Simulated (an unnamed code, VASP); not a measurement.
# NiTe2 in two plane-wave programs

One calculation is typed for both programs; each brings its own data sets. How far apart do they land? The cell is taken from a series of runs on this material, whose earlier steps may have relaxed, scaled, displaced or heated it; both programs get it as it stands.

Calculated with the unnamed code; plane waves, with VASP 6.6.1 beside it; PBEsol.

## 1. The starting structure

The cell holds 3 atoms: 1 Ni and 2 Te. Cell: a = 3.701 Å, b = 3.701 Å, c = 30.424 Å, α = 90.0°, β = 90.0°, γ = 120.0°. It derives from NiTe2. Vacuum lies along c.

## 2. The unnamed code: zone-centre phonons, PBEsol

The unnamed code runs on its PAW soft_1 files.

Second derivatives magnify differences that forces hide, and they need a tight electronic threshold.

Contents of input.yaml:

```yaml
crystal:
  lattice:
    - [3.7012049514, 0.0, 0.0]
    - [-1.8506024757, 3.2053375125, 0.0]
    - [0.0, 0.0, 30.424]
  atoms:
    - { symbol: Ni, position: [0.0, 0.0, 0.328687878] }
    - { symbol: Te, position: [0.3333333333, 0.6666666667, 0.3735279717] }
    - { symbol: Te, position: [0.6666666667, 0.3333333333, 0.2838477843] }
  periodic: [true, true, false]
kpoints:
  mp_grid: { grid: [18, 18, 1] }
hamiltonian:
  xc: pbesol
  pseudopotentials: { kind: paw, paw: { folder: soft_1 }, xc_functional: pbe }
scf:
  occupations: { method: methfessel_paxton, width: 0.2 }
output:
  eigenvalues: true
phonons:
  method: dfpt
```

The run is started by

```sh
$ dft run input.yaml --threads 8 --pin off --max-ram 16384MiB --backend cpu --events-out ev --progress --plain --runs-dir out
```

Numbers of over 12 decimals in the logs are rounded to 6 here.

Log:

```text
Warning: crystal.symmetry: narrowed to the stabiliser of the run's FFT grids — unitary ops 12 → 6. A phonons.method: dfpt run fills in the rows of the dynamical matrix that it does not solve by its symmetry operations, which is exact only for operations that map its FFT grids onto themselves: filled in by any other, the frequencies could depend on the order in which like atoms are typed, or, by more than the grids' own error, on where the crystal sits among the grids' points. Excluded: 6 operations. The run can therefore solve more perturbations, solve them on more k-points, or both, and cost more. [rest of the remark cut]
Engine: dft, aarch64-unknown-linux-gnu
Pseudopotentials: kind: paw
Pseudopotential: Ni, paw, valence charge 18, recommended cutoff 420 eV (normal), soft_1/Ni.paw
Pseudopotential: Te, paw, valence charge 16, recommended cutoff 420 eV (normal), soft_1/Te.paw
Functional definition: PBEsol
  exchange = pbesol_x
  correlation = pbesol_c
Crystal: 3 atoms, lattice volume = 360.939 Å³
Basis set: ecut = 420 eV, 7085 PW (Γ), exchange–correlation on 50×50×432 points (8 copies of the dense FFT grid, shifted against one another)
Bands: 30, of which v1, the nominal top of the filled ones, is band 25 counted from 1 (24 counted from 0)
Symmetry: 12 space group operations
k-points: 91 of 324 (irreducible under 2 space group operations, time reversal used)
Non-local potential: Ni, projectors of the file, l = 0: 3, l = 1: 2, l = 2: 3, l = 3: 1
Non-local potential: Te, projectors of the file, l = 0: 2, l = 1: 2, l = 2: 2, l = 3: 1
PAW form: soft (Blöchl's): semilocal exchange-correlation on the pseudo side does not see the compensation charge
PAW frozen core: Ni, regenerated for the run's functional, and the local potential with it (the file was generated under x = pbe(κ = 0.804, μ = 0.219515), c = pbe(β = 0.066725))
PAW frozen core: Te, regenerated for the run's functional, and the local potential with it (the file was generated under x = pbe(κ = 0.804, μ = 0.219515), c = pbe(β = 0.066725))
PAW one-centre angular grid: Ni, 590 points (default); XC on 64 Gauss nodes
PAW one-centre angular grid: Te, 590 points (default); XC on 64 Gauss nodes
Initial density: superposition of atomic densities (neutral atoms: chi_scale 0, normalization atom)
Initial wavefunctions: pseudopotential atomic-orbital guess
Functional: x = pbesol(κ = 0.804, μ = 0.123457), c = pbesol(β = 0.046)
SCF iter   1: F=—  HF=-19610.488636 eV  |F-HF|=—  |Δ(HF+E_count)|=         —  Δρ=5.68e-2  dr2=1.45e1  ethr=3.10e-3  ⟨swp⟩=15.5  Hψ=19847  notcnv=0
preconditioner: auto → LDOS  [metal: Δε(μ)=0.009 eV  Ē_g=8.884 eV  σ=0.200 eV  W_gap=0.04  n_scr=24 (ndim 8)  ℏωp=9.2 eV  f_vac=0.772  D(μ)=2.83/eV (n_scr^D=10)  β→1.0]
SCF iter   2: F=—  HF=-19609.325213 eV  |F-HF|=—  |Δ(HF+E_count)|=    1.16e0  S|Δr|=    0.00e0  Δρ=6.40e-2  dr2=9.14e0  ethr=3.10e-3  ⟨swp⟩=5.0  Hψ=8049  notcnv=0  defer=5
SCF iter   3: F=—  HF=-19608.546020 eV  |F-HF|=—  |Δ(HF+E_count)|=   7.79e-1  S|Δr|=    0.00e0  Δρ=5.60e-3  dr2=8.48e-2  ethr=3.10e-3  ⟨swp⟩=3.4  Hψ=7028  notcnv=0  defer=5
SCF iter   4: F=—  HF=-19608.571168 eV  |F-HF|=—  |Δ(HF+E_count)|=   2.51e-2  S|Δr|=    0.00e0  Δρ=3.73e-3  dr2=3.34e-2  ethr=1.70e-4  ⟨swp⟩=3.3  Hψ=6680  notcnv=0  defer=5
SCF iter   5: F=—  HF=-19608.576892 eV  |F-HF|=—  |Δ(HF+E_count)|=   5.72e-3  S|Δr|=    0.00e0  Δρ=2.04e-3  dr2=1.27e-2  ethr=6.68e-5  ⟨swp⟩=3.6  Hψ=5733  notcnv=0  defer=5
SCF iter   6: F=—  HF=-19608.579766 eV  |F-HF|=—  |Δ(HF+E_count)|=   2.87e-3  S|Δr|=    0.00e0  Δρ=3.45e-4  dr2=5.21e-4  ethr=2.54e-5  ⟨swp⟩=2.2  Hψ=3480  notcnv=0  defer=5
SCF iter   7: F=—  HF=-19608.579808 eV  |F-HF|=—  |Δ(HF+E_count)|=   4.23e-5  S|Δr|=    0.00e0  Δρ=2.47e-4  dr2=1.53e-4  ethr=1.04e-6  ⟨swp⟩=3.1  Hψ=5333  notcnv=0  defer=5
SCF iter   8: F=—  HF=-19608.579819 eV  |F-HF|=—  |Δ(HF+E_count)|=   1.10e-5  S|Δr|=    0.00e0  Δρ=4.93e-5  dr2=6.91e-6  ethr=3.06e-7  ⟨swp⟩=2.6  Hψ=3965  notcnv=0  defer=5
SCF iter   9: F=—  HF=-19608.579830 eV  |F-HF|=—  |Δ(HF+E_count)|=   1.04e-5  S|Δr|=    0.00e0  Δρ=2.68e-6  dr2=2.82e-8  ethr=1.38e-8  ⟨swp⟩=3.1  Hψ=4496  notcnv=0  defer=5
SCF iter  10: F=—  HF=-19608.579886 eV  |F-HF|=—  |Δ(HF+E_count)|=   5.62e-5  S|Δr|=    0.00e0  Δρ=4.17e-6  dr2=4.01e-8  ethr=5.64e-11  ⟨swp⟩=4.1  Hψ=7010  notcnv=0  defer=5
SCF iter  11: F=—  HF=-19608.579886 eV  |F-HF|=—  |Δ(HF+E_count)|=   9.92e-9  S|Δr|=    0.00e0  Δρ=1.06e-6  dr2=2.64e-9  ethr=5.64e-11  ⟨swp⟩=2.3  Hψ=3392  notcnv=0  defer=5
SCF iter  12: F=—  HF=-19608.579886 eV  |F-HF|=—  |Δ(HF+E_count)|=   4.49e-9  S|Δr|=    0.00e0  Δρ=1.33e-7  dr2=5.37e-11  ethr=5.28e-12  ⟨swp⟩=2.6  Hψ=4970  notcnv=0  defer=5
SCF iter  13: F=-19608.579886 eV  HF=-19608.579886 eV  |F-HF|=2.36e-10  |Δ(HF+E_count)|=  2.04e-10  S|Δr|=    0.00e0  Δρ=2.76e-8  dr2=1.89e-12  ethr=1.00e-12  ⟨swp⟩=18.1  Hψ=22882  notcnv=0
SCF 1 converged in 13 iterations: F = -19608.579886 eV  dr2 = 1.89e-12
  greatest PAW one-centre occupation: 1.001 electrons in one spin orbital (limit 2), on the Ni atom at site 0 (counted from 0), in its partial waves of l = 1
DFPT response loops at Γ: preconditioner auto → none (partly filled bands, converged f_vac=0.775); β = 0.50; Broyden in place of MSR1
SCF converged after 13 iterations
Stability not checked: this state was not tested for a lower state beside it, because cold or Methfessel-Paxton smearing, or corrected tetrahedra, fill the levels in a way that the test cannot read (fill_not_monotonic; see scf.lower_state_search)
Free energy (F): -19608.579886 eV
Harris-Foulkes:  -19608.579886 eV  (|F-HF|=2.36e-10)
Internal energy: -19608.579327 eV  (E = F + TS)
E sigma→0 (E₀):  -19608.579746 eV
Entropy (-TS):   -0.000559 eV (-0.186 meV/atom)
Fermi energy:    -4.508228 eV
--- Per-component energies (eV) ---
  E_band       = -1660.002392
  E_kinetic    = 688.086308
  E_local      = -125506.513973  (includes V_loc(G=0)·N_el)
  E_nonlocal   = 20.267329
  E_hartree    = 62438.343826
  E_xc         = -356.083050
  E_vxc        = -350.287025  (∫ρ·V_xc dr)
  E_paw        = -10808.608066  (= ΣΔE_a)
  E_vpaw       = -1388.243846  (= ΣTr[D̂ρ^β])
  E_aug_tail   = 0.001061  (compensation charges beyond the density's cutoff)
  E_ewald      = 53914.980327
  E_core_change = 0.946912  (= ΣΔE_core)
  E_smearing   = -0.000559  (= −TS)
  E_closure    = -0.000000  (closes the sum)
  Σ components = -19608.579886   (vs F -19608.579886, Δ=0.00e0)
--- Band table (eV; the first three rows and the last of 91) ---
  k-point 0: bands = [... 21 lower, -6.3745, -5.4216, -3.9153, -3.9153, -2.7047, -2.7047, -0.6476 (-0.6491°), -0.3658, ... 1 higher]
  k-point 1: bands = [... 21 lower, -6.3939, -5.3650, -4.1959, -4.0153, -2.9463, -2.7137, -0.5895 (-0.5911°), -0.3047, ... 1 higher]
  k-point 2: bands = [... 21 lower, -6.4594, -5.2259, -4.8129, -4.2790, -3.4891, -2.7469, -0.4383 (-0.4400°), -0.1798, ... 1 higher]
  k-point 90: bands = [... 21 lower, -6.9315, -6.7301, -6.4673, -5.8666, -4.5950, -3.6042, 0.1772, 0.6888, ... 1 higher]
  ° read free of the cell's end (the report's vacuum.weakly_bound_levels)
--- Phonons (Γ-DFPT): 6 representative perturbations + reference, on 91 of 324 k-points (Σ response iterations 30) ---
  ASR residual: 6.845e-5 → 0.000e0 eV/Å²; symmetrization residual: 9.143e-6 eV/Å²
  The last average, over the group as it would stand without the narrowing to the FFT grids, took up to 7.126e-6 eV/Å² of the zone centre's force constants
  ASR residual per site (eV/Å²): 6.84e-5 2.37e-5 3.30e-5
  Γ frequencies (cm⁻¹): 0.00 0.00 0.00 108.43 108.43 138.80 236.57 236.57 244.73
  non-analytic LO–TO correction: not included (Born effective charges unavailable; polar crystals: no LO–TO splitting at Γ)
```

Run time: 2 min. Hardware: 8 threads of Arm Neoverse V2, shared host; peak memory 3.2 GiB.

(Part 1 of 2 ends here.)

[Lines on the potential files, build, host, timing and source positions are cut from VASP's logs without a mark.]

[Logs are printed without paths, hosts, clocks, repeated set-up lines and the standing remarks that a program may print on its own settings, such as how far it seeks lower states.]

[Hosts, paths, dates, database ids (printed as entryN), source tags and the programs' standing remarks are cut or masked in the printed files.]

[VASP runs that did not converge can be left out without a line of their own.]
